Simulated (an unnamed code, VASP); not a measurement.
# PtSeS in two plane-wave programs, part 2 of 3

One calculation is typed for both programs; each brings its own data sets. How far apart do they land? The cell is taken from a series of runs on this material, whose earlier steps may have relaxed, scaled, displaced or heated it; both programs get it as it stands.

VASP 6.6.1 and the unnamed code.

So far: The starting structure; VASP: zone-centre phonons, PBEsol, pair 1.

## Step 3: unnamed code: zone-centre phonons, PBEsol, pair 1

Level of this step: the unnamed code beside VASP: Kohn-Sham DFT, plane waves, PBEsol (unnamed code).

The unnamed code runs on its PAW soft_1 files.

The same cell, functional and mesh now go to the unnamed code, which takes its cutoff from its data sets.

The input, input.yaml:

```yaml
crystal:
  lattice:
    - [3.6159816608, 0.0, 0.0]
    - [-1.8079908304, 3.1315319779, 0.0]
    - [0.0, 0.0, 30.0]
  atoms:
    - { symbol: Pt, position: [0.0, 0.0, 0.3337077717] }
    - { symbol: S, position: [0.3333333333, 0.6666666667, 0.373437512] }
    - { symbol: Se, position: [0.6666666667, 0.3333333333, 0.289521383] }
  periodic: [true, true, false]
kpoints:
  mp_grid: { grid: [9, 9, 1] }
hamiltonian:
  xc: pbesol
  pseudopotentials: { kind: paw, paw: { folder: soft_1 }, xc_functional: pbe }
scf:
  occupations: { method: fixed }
output:
  eigenvalues: true
phonons:
  method: dfpt
```

Launch:

```sh
> dft run input.yaml --threads 4 --pin off --max-ram 16384MiB --backend cpu --events-out ev --progress --plain --runs-dir out
```

Numbers of over 12 decimals in the logs are rounded to 6 here.

What it wrote:

```text
Engine: dft, aarch64-unknown-linux-gnu
Pseudopotentials: kind: paw
Pseudopotential: Pt, paw, valence charge 18, recommended cutoff 420 eV (normal), soft_1/Pt.paw
Pseudopotential: S, paw, valence charge 6, recommended cutoff 420 eV (normal), soft_1/S.paw
Pseudopotential: Se, paw, valence charge 16, recommended cutoff 420 eV (normal), soft_1/Se.paw
Functional definition: PBEsol
  exchange = pbesol_x
  correlation = pbesol_c
Crystal: 3 atoms, lattice volume = 339.707 Å³
Basis set: ecut = 420 eV, 6569 PW (Γ), exchange–correlation on 50×50×432 points (8 copies of the dense FFT grid, shifted against one another)
Bands: 24, of which v1, the nominal top of the filled ones, is band 20 counted from 1 (19 counted from 0)
Symmetry: 6 space group operations
k-points: 25 of 81 (irreducible under 2 space group operations, time reversal used)
Non-local potential: Pt, projectors of the file, l = 0: 3, l = 1: 2, l = 2: 2, l = 3: 1
Non-local potential: S, projectors of the file, l = 0: 2, l = 1: 2, l = 2: 1
Non-local potential: Se, projectors of the file, l = 0: 2, l = 1: 2, l = 2: 3, l = 3: 1
PAW form: soft (Blöchl's): semilocal exchange-correlation on the pseudo side does not see the compensation charge
PAW frozen core: Pt, regenerated for the run's functional, and the local potential with it (the file was generated under x = pbe(κ = 0.804, μ = 0.219515), c = pbe(β = 0.066725))
PAW frozen core: S, regenerated for the run's functional, and the local potential with it (the file was generated under x = pbe(κ = 0.804, μ = 0.219515), c = pbe(β = 0.066725))
PAW frozen core: Se, regenerated for the run's functional, and the local potential with it (the file was generated under x = pbe(κ = 0.804, μ = 0.219515), c = pbe(β = 0.066725))
PAW one-centre angular grid: Pt, 590 points (default); XC on 64 Gauss nodes
PAW one-centre angular grid: S, 110 points (default); XC on 64 Gauss nodes
PAW one-centre angular grid: Se, 590 points (default); XC on 64 Gauss nodes
Initial density: superposition of atomic densities (neutral atoms: chi_scale 0, normalization atom)
Initial wavefunctions: pseudopotential atomic-orbital guess
Functional: x = pbesol(κ = 0.804, μ = 0.123457), c = pbesol(β = 0.046)
SCF iter   1: F=—  HF=-18696.724430 eV  |F-HF|=—  |Δ(HF+E_count)|=         —  Δρ=3.77e-2  dr2=5.66e0  ethr=3.10e-3  ⟨swp⟩=6.9  Hψ=3133  notcnv=0  defer=49
preconditioner: auto → Resta (q_TF=auto, 1.910 Å⁻¹)  ε∞=2.1  [insulator: Δε(μ)=1.693 eV  Ē_g=9.122 eV  n_scr=18 (ndim 8)  ℏωp=9.4 eV  f_vac=0.789  ε∞_Penn≈2.1  vacuum switching on, ρ_ref=6.0e-3 e/Å³]
SCF iter   2: F=—  HF=-18696.321981 eV  |F-HF|=—  |Δ(HF+E_count)|=   4.02e-1  Δρ=2.35e-2  dr2=4.06e0  ethr=3.10e-3  ⟨swp⟩=4.8  Hψ=1857  notcnv=0  defer=50
SCF iter   3: F=—  HF=-18695.638702 eV  |F-HF|=—  |Δ(HF+E_count)|=   6.83e-1  Δρ=9.04e-3  dr2=3.64e-1  ethr=3.10e-3  ⟨swp⟩=4.0  Hψ=1410  notcnv=0  defer=50
SCF iter   4: F=—  HF=-18695.645387 eV  |F-HF|=—  |Δ(HF+E_count)|=   6.69e-3  Δρ=6.62e-3  dr2=4.73e-1  ethr=9.11e-4  ⟨swp⟩=4.0  Hψ=1338  notcnv=0  defer=50
SCF iter   5: F=—  HF=-18695.601693 eV  |F-HF|=—  |Δ(HF+E_count)|=   4.37e-2  Δρ=1.02e-3  dr2=1.20e-2  ethr=9.11e-4  ⟨swp⟩=3.0  Hψ=827  notcnv=0  defer=50
SCF iter   6: F=—  HF=-18695.600411 eV  |F-HF|=—  |Δ(HF+E_count)|=   1.28e-3  Δρ=4.24e-4  dr2=2.18e-3  ethr=3.00e-5  ⟨swp⟩=3.9  Hψ=1297  notcnv=0  defer=50
SCF iter   7: F=—  HF=-18695.600319 eV  |F-HF|=—  |Δ(HF+E_count)|=   9.17e-5  Δρ=1.00e-4  dr2=5.92e-5  ethr=5.45e-6  ⟨swp⟩=3.4  Hψ=1244  notcnv=0  defer=50
SCF iter   8: F=—  HF=-18695.600321 eV  |F-HF|=—  |Δ(HF+E_count)|=   1.72e-6  Δρ=3.58e-5  dr2=4.21e-6  ethr=1.48e-7  ⟨swp⟩=3.3  Hψ=1369  notcnv=0  defer=50
SCF iter   9: F=—  HF=-18695.600315 eV  |F-HF|=—  |Δ(HF+E_count)|=   6.00e-6  Δρ=1.18e-5  dr2=6.84e-7  ethr=1.05e-8  ⟨swp⟩=3.1  Hψ=1218  notcnv=0  defer=50
SCF iter  10: F=—  HF=-18695.600418 eV  |F-HF|=—  |Δ(HF+E_count)|=   1.03e-4  Δρ=4.20e-6  dr2=1.85e-7  ethr=1.71e-9  ⟨swp⟩=3.2  Hψ=1250  notcnv=0  defer=50
SCF iter  11: F=—  HF=-18695.600418 eV  |F-HF|=—  |Δ(HF+E_count)|=   5.81e-9  Δρ=9.41e-7  dr2=4.58e-9  ethr=4.63e-10  ⟨swp⟩=3.8  Hψ=1321  notcnv=0  defer=50
SCF iter  12: F=—  HF=-18695.600418 eV  |F-HF|=—  |Δ(HF+E_count)|=   2.41e-9  Δρ=2.52e-7  dr2=6.78e-10  ethr=1.15e-11  ⟨swp⟩=3.6  Hψ=1407  notcnv=0  defer=50
SCF iter  13: F=—  HF=-18695.600418 eV  |F-HF|=—  |Δ(HF+E_count)|=  8.15e-10  Δρ=1.08e-7  dr2=1.35e-10  ethr=1.69e-12  ⟨swp⟩=3.8  Hψ=1263  notcnv=0  defer=50
SCF iter  14: F=-18695.600418 eV  HF=-18695.600418 eV  |F-HF|=5.09e-11  |Δ(HF+E_count)|=  2.91e-11  Δρ=1.87e-8  dr2=1.18e-12  ethr=1.00e-12  ⟨swp⟩=23.8  Hψ=6112  notcnv=0
SCF 1 converged in 14 iterations: F = -18695.600418 eV  dr2 = 1.18e-12
  greatest PAW one-centre occupation: 1.000 electrons in one spin orbital (limit 2), on the Pt atom at site 0 (counted from 0), in its partial waves of l = 0
DFPT response loops at Γ: preconditioner auto → none (the input reference at scf.mixing.eps_inf says where Resta's filter doesn't serve); β = 0.50; Broyden in place of MSR1
SCF converged after 14 iterations
Free energy (F): -18695.600418 eV
Harris-Foulkes:  -18695.600418 eV  (|F-HF|=5.09e-11)
Internal energy: -18695.600418 eV  (E = F + TS)
E sigma→0 (E₀):  -18695.600418 eV
Fermi energy:    -5.976649 eV
--- Per-component energies (eV) ---
  E_band       = -1334.540410
  E_kinetic    = 811.571189
  E_local      = -85754.213526  (includes V_loc(G=0)·N_el)
  E_nonlocal   = -111.243557
  E_hartree    = 42340.900019
  E_xc         = -403.008892
  E_vxc        = -443.015857  (∫ρ·V_xc dr)
  E_paw        = -12024.474902  (= ΣΔE_a)
  E_vpaw       = -519.439494  (= ΣTr[D̂ρ^β])
  E_aug_tail   = 0.000769  (compensation charges beyond the density's cutoff)
  E_ewald      = 36443.511050
  E_core_change = 1.357432  (= ΣΔE_core)
  E_smearing   = -0.000000  (= −TS)
  E_closure    = -0.000000  (closes the sum)
  Σ components = -18695.600418   (vs F -18695.600418, Δ=0.00e0)
--- Band table (eV; the first three rows and the last of 25) ---
  k-point 0: bands = [... 16 lower, -7.1946, -6.5942, -6.1456, -6.1456, -2.8252, -2.8252, -1.1475, -0.4200]
  k-point 1: bands = [... 16 lower, -7.5910, -6.5389, -6.1200, -6.0151, -3.6169, -3.0313, -0.8010, -0.0247]
  k-point 2: bands = [... 16 lower, -8.1471, -6.4730, -6.2973, -6.0805, -4.4619, -3.2740, -0.1580, 0.1590]
  k-point 24: bands = [... 16 lower, -8.2322, -7.6742, -7.2876, -6.1863, -4.3307, -3.6217, 0.4253, 1.0285]
--- Phonons (Γ-DFPT): 6 representative perturbations + reference, on 25 of 81 k-points (Σ response iterations 33) ---
  k mesh reduced under 2 symmetry operations, with k and −k counted as one. Each operation leaves every solved perturbation unchanged. A smaller set is not used because it would not reduce the number of displacements times k-points to solve
  ASR residual: 3.569e-5 → 0.000e0 eV/Å²; symmetrization residual: 1.546e-5 eV/Å²
  ASR residual per site (eV/Å²): 9.36e-6 3.57e-5 1.27e-5
  Γ frequencies (cm⁻¹): 0.00 0.00 0.00 208.86 208.86 224.10 295.20 295.20 319.88
  non-analytic LO–TO correction: not included (Born effective charges unavailable; polar crystals: no LO–TO splitting at Γ)
```

The job ended after 49 s (4 threads of Arm Neoverse V2, shared host; peak memory 1.2 GiB).

## Step 4: Side by side

Known differences besides the potentials themselves: fixed occupations in the unnamed code, narrow Gaussian smearing in VASP; the unnamed code cuts the interaction across the vacuum, VASP repeats the sheet with a dipole correction (LDIPOL); the data sets hold 40 valence electrons in the unnamed code (on its PAW soft_1 files) and 22 in VASP; the cutoff is 420 eV in the unnamed code and 500 eV in VASP; the unnamed code makes its cores anew for this functional, VASP keeps those of its PBE data sets. Total energies have different zeros and are not compared.

Compared:

| quantity | unnamed code | VASP | difference |
| --- | --- | --- | --- |
| optical mode 1 to 2 (cm⁻¹) | 208.9 | 209.5 | -0.31 % |
| optical mode 3 (cm⁻¹) | 224.1 | 225.1 | -0.46 % |
| optical mode 4 to 5 (cm⁻¹) | 295.2 | 295.2 | +0.01 % |
| optical mode 6 (cm⁻¹) | 319.9 | 321.5 | -0.50 % |

Modes are paired by rising frequency, not by their patterns, so a pair may set unlike modes beside each other; they are those without the splitting of longitudinal modes. Where the cell holds vacuum, a pressure given here is an average over it and none of the material.

## Step 5: VASP: zone-centre phonons, PBEsol, pair 2

Second derivatives magnify differences that forces hide, and they need a tight electronic threshold.

The input, INCAR:

```
SYSTEM = PtSeS
PREC = Accurate
ENCUT = 500
EDIFF = 1E-08
NELM = 120
ISMEAR = 0
SIGMA = 0.01
LREAL = .FALSE.
ALGO = Normal
GGA = PS
NBANDS = 17
LASPH = .TRUE.
LORBIT = 11
LWAVE = .FALSE.
LCHARG = .FALSE.
ISIF = 2
LDIPOL = .TRUE.
IDIPOL = 3
DIPOL = 0.5 0.5 0.332
LVHAR = .TRUE.
IBRION = 8
GGA_COMPAT = .FALSE.
EFERMI = MIDGAP
NELMDL = -8
KPAR = 2
```

The input, POSCAR:

```
PtSeS
1.0
    3.6521414774      0.0000000000      0.0000000000
   -1.8260707387      3.1315319779      0.0000000000
    0.0000000000      0.0000000000     30.0000000000
Pt S Se
1 1 1
Direct
    0.0000976617      0.0001953234      0.3336814446
    0.3343348326      0.6686696652      0.3730991229
    0.6655675057      0.3311350114      0.2898860993
```

The input, KPOINTS:

```
Automatic mesh
0
Gamma
9 9 1
0 0 0
```

PAW data sets: Pt, S and Se (PBE family, release 64).

Launch:

```sh
> mpirun -np 2 vasp_std
```

What it wrote:

```text
[banner, memory and clock lines left out]
running    2 mpi-ranks, on    1 nodes
[...]
[... a notice as in an earlier step ...]

 LDA part: xc-table for (Slater+PW92), standard interpolation
 POSCAR, INCAR and KPOINTS ok, starting setup
[...]
entering main loop
       N       E                     dE             d eps       ncg     rms          rms(c)
DAV:   1     0.176621090480E+03    0.17662E+03   -0.66741E+03   850   0.874E+02
DAV:   2     0.258557173219E+01   -0.17404E+03   -0.16574E+03  1440   0.162E+02
DAV:   3    -0.171369943563E+02   -0.19723E+02   -0.19630E+02  1073   0.700E+01
DAV:   4    -0.174660390401E+02   -0.32904E+00   -0.32851E+00  1181   0.108E+01
[...]
DAV:  30    -0.163039071170E+02   -0.31167E-07    0.25432E-10   856   0.385E-05    0.846E-06
DAV:  31    -0.163039071311E+02   -0.14090E-07    0.36559E-10   885   0.246E-05    0.382E-06
DAV:  32    -0.163039071369E+02   -0.58005E-08    0.40589E-10   844   0.159E-05
   1 F= -.16303907E+02 E0= -.16303907E+02  d E =0.000000E+00
[...]
RMM:  11    -0.742394045197E-01    0.16859E-07   -0.16395E-08  1531   0.581E-05    0.543E-06
RMM:  12    -0.742394236857E-01   -0.19166E-07   -0.30244E-09  1603   0.229E-05    0.294E-06
RMM:  13    -0.742394323921E-01   -0.87063E-08   -0.82095E-09  1523   0.190E-05    0.815E-07
 first order change of Fermi-energy  -0.33734E+00
 force on displaced ion       3 direction 2 :  -0.000  -9.548  -0.031
 Linear response progress:
  Degree of freedom:   9/  9
       N       E                     dE             d eps       ncg     rms          rms(c)
RMM:   1    -0.117740952790E+00   -0.11774E+00    0.51869E-02  2279   0.154E+00
RMM:   2    -0.112702652548E+00    0.50383E-02   -0.44312E-03  1514   0.383E-01    0.249E-01
RMM:   3    -0.110862330295E+00    0.18403E-02   -0.13273E-02  1563   0.428E-01    0.225E-01
RMM:   4    -0.109022676082E+00    0.18397E-02   -0.15032E-03  1501   0.174E-01    0.960E-02
[...]
RMM:  24    -0.109384062693E+00   -0.19960E-07   -0.46513E-09  1511   0.182E-05    0.314E-07
RMM:  25    -0.109384081338E+00   -0.18645E-07   -0.14531E-08  1573   0.182E-05    0.168E-07
RMM:  26    -0.109384087543E+00   -0.62050E-08   -0.14005E-08  1538   0.180E-05    0.124E-07
 first order change of Fermi-energy  -0.27650E+00
 force on displaced ion       3 direction 3 :  -0.000  -0.039 -10.975
 Linear response finished
```

From OUTCAR (step 5):

```text
  Total       -0.6084080     -0.1951279     -0.0264026      0.0000000     -0.0000541      0.0000000
  in kB       -2.8410561     -0.9111802     -0.1232909      0.0000000     -0.0002526      0.0000000
  external PRESSURE =      -1.2918424 kB  Pullay stress =       0.0000000 kB

 POSITION                                       TOTAL-FORCE (eV/Angst)
 -----------------------------------------------------------------------------------
      0.00000      0.00061     10.01044        -0.000000      0.000313      0.023069
      0.00000      2.09396     11.19297         0.000000     -0.000233     -0.014198
      1.82607      1.03696      8.69658         0.000000     -0.000079     -0.008872
 -----------------------------------------------------------------------------------
    total drift:                               -0.000000     -0.000050     -0.000024

[... 2 further parts left out ...]
```

## Step 6: unnamed code: zone-centre phonons, PBEsol, pair 2

The same cell, functional and mesh now go to the unnamed code, which takes its cutoff from its data sets.

The cell is taken from a series of runs on this material, whose earlier steps may have relaxed, scaled, displaced or heated it; both programs get it as it stands.

input.yaml, the sections that differ from step 3:

```yaml
crystal:
  lattice:
    - [3.6521414774, 0.0, 0.0]
    - [-1.8260707387, 3.1315319779, 0.0]
    - [0.0, 0.0, 30.0]
  atoms:
    - { symbol: Pt, position: [9.76617e-05, 0.0001953234, 0.3336814446] }
    - { symbol: S, position: [0.3343348326, 0.6686696652, 0.3730991229] }
    - { symbol: Se, position: [0.6655675057, 0.3311350114, 0.2898860993] }
  periodic: [true, true, false]
# kpoints, hamiltonian, scf, output, phonons: as in step 3
```

Launch:

```sh
> dft run input.yaml --threads 4 --pin off --max-ram 16384MiB --backend cpu --events-out ev --progress --plain --runs-dir out
```

What it wrote:

```text
zone centre: on kpoints.mp_grid the ground state, and the responses unless they are solved on pairs of k-points, stand on 25 of the mesh's 81 k-points, reduced under 2 symmetry operations, with k and −k counted as one. Each operation leaves every solved displacement unchanged or reverses it
[...]
Crystal: 3 atoms, lattice volume = 343.104 Å³
[...]
k-point 2: bands = [... 16 lower, -8.1223, -6.4628, -6.3709, -6.0474, -4.4750, -3.3040, -0.1691, 0.0982]
  k-point 24: bands = [... 16 lower, -8.2949, -7.6392, -7.2965, -6.1988, -4.3103, -3.6971, 0.4342, 1.0171]
[...]
ASR residual: 4.871e-5 → 0.000e0 eV/Å²; symmetrization residual: 1.344e-5 eV/Å²
  ASR residual per site (eV/Å²): 3.99e-5 2.73e-5 4.87e-5
  Γ frequencies (cm⁻¹): 0.00 0.00 0.00 207.54 208.72 223.63 290.17 293.64 318.07
[...]
[key lines of the parts left out:]
SCF converged after 14 iterations
Free energy (F): -18695.597618 eV
Fermi energy:    -5.969305 eV
```

It took 70 s on 4 threads of Arm Neoverse V2, shared host; peak memory 1.2 GiB.

## Step 7: Differences

What differs besides the data sets and the points named for the pairs above, as far as they apply: the data sets hold 40 valence electrons in the unnamed code (on its PAW soft_1 files) and 22 in VASP. Total energies have different zeros and are not compared.

Compared:

| quantity | unnamed code | VASP | difference |
| --- | --- | --- | --- |
| optical mode 1 (cm⁻¹) | 207.5 | 208.2 | -0.30 % |
| optical mode 2 (cm⁻¹) | 208.7 | 209.4 | -0.31 % |
| optical mode 3 (cm⁻¹) | 223.6 | 224.6 | -0.41 % |
| optical mode 4 (cm⁻¹) | 290.2 | 290.2 | +0.00 % |
| optical mode 5 (cm⁻¹) | 293.6 | 293.7 | -0.01 % |
| optical mode 6 (cm⁻¹) | 318.1 | 319.5 | -0.46 % |

Modes are paired by rising frequency, not by their patterns, so a pair may set unlike modes beside each other; they are those without the splitting of longitudinal modes. Where the cell holds vacuum, a pressure given here is an average over it and none of the material.

## Rerun: the dipole correction in a response run

The input of VASP's phonon run in step 5 combines linear response (IBRION = 8) with the dipole correction (LDIPOL). VASP doesn't warn of that, but in this version the combination can spoil the modes that move atoms along the normal.

The rerun leaves the dipole correction out. Changes to INCAR:

```diff
-LDIPOL = .TRUE.
-IDIPOL = 3
-DIPOL = 0.5 0.5 0.332
-LVHAR = .TRUE.
-KPAR = 2
+KPAR = 8
```

KPAR shares the k points among the ranks. The runs of the test:

| run | LDIPOL |
| --- | --- |
| first run | on |
| rerun | off |
| finite displacements | on |

The modes in cm⁻¹, with imaginary ones negative and each column sorted, so that a row need not be the same vibration throughout:

| no. | first run | rerun | finite displacements | unnamed code, unchanged |
| --- | --- | --- | --- | --- |
| 1 | -2.7 | 0.0 | -0.1 | 0.0 |
| 2 | 0.0 | 0.0 | 0.0 | 0.0 |
| 3 | 0.0 | 0.0 | 0.0 | 0.0 |
| 4 | 208.2 | 208.2 | 208.2 | 207.5 |
| 5 | 209.4 | 209.4 | 209.4 | 208.7 |
| 6 | 224.6 | 224.6 | 224.5 | 223.6 |
| 7 | 290.2 | 290.2 | 290.2 | 290.2 |
| 8 | 293.7 | 293.7 | 293.7 | 293.6 |
| 9 | 319.5 | 318.3 | 318.4 | 318.1 |

Finite displacements (IBRION = 6) are an independent check, and do work with the dipole correction. Row by row, the rerun and that check differ by at most 0.1 cm⁻¹. The first run was on 2 MPI ranks of Intel Xeon Platinum 8488C (Sapphire Rapids), shared host. The new runs used another build of VASP 6.6.1, on 8 MPI ranks of AMD EPYC (Zen 4) in a virtual machine, shared host.

Other runs of this study shared this setting, and were rerun too (modes are numbered from the lowest):

| run | quantity | first | rerun |
| --- | --- | --- | --- |
| PBEsol phonon run, first cell vector 3.616 Å | mode 1 (cm⁻¹) | -3.0 | 0.0 |
|  | mode 9 (cm⁻¹) | 321.5 | 320.2 |
| PBEsol phonon run, first cell vector 3.616 Å | mode 1 (cm⁻¹) | -2.7 | 0.0 |
|  | mode 9 (cm⁻¹) | 319.5 | 318.3 |

Row by row, the first run and the rerun differ by at most 2.8 cm⁻¹. Row by row, the rerun and the unnamed code differ by at most 1.0 cm⁻¹. The other numbers above are still those of the first settings.

[end of part 2 of 3]

[Lines on the potential files, build, host, timing and source positions are cut from VASP's logs without a mark.]

[Logs are printed without paths, hosts, clocks, repeated set-up lines and the standing remarks that a program may print on its own settings, such as how far it seeks lower states.]

[Hosts, paths, dates, database ids (printed as entryN), source tags and the programs' standing remarks are cut or masked in the printed files.]

[VASP runs that did not converge can be left out without a line of their own.]
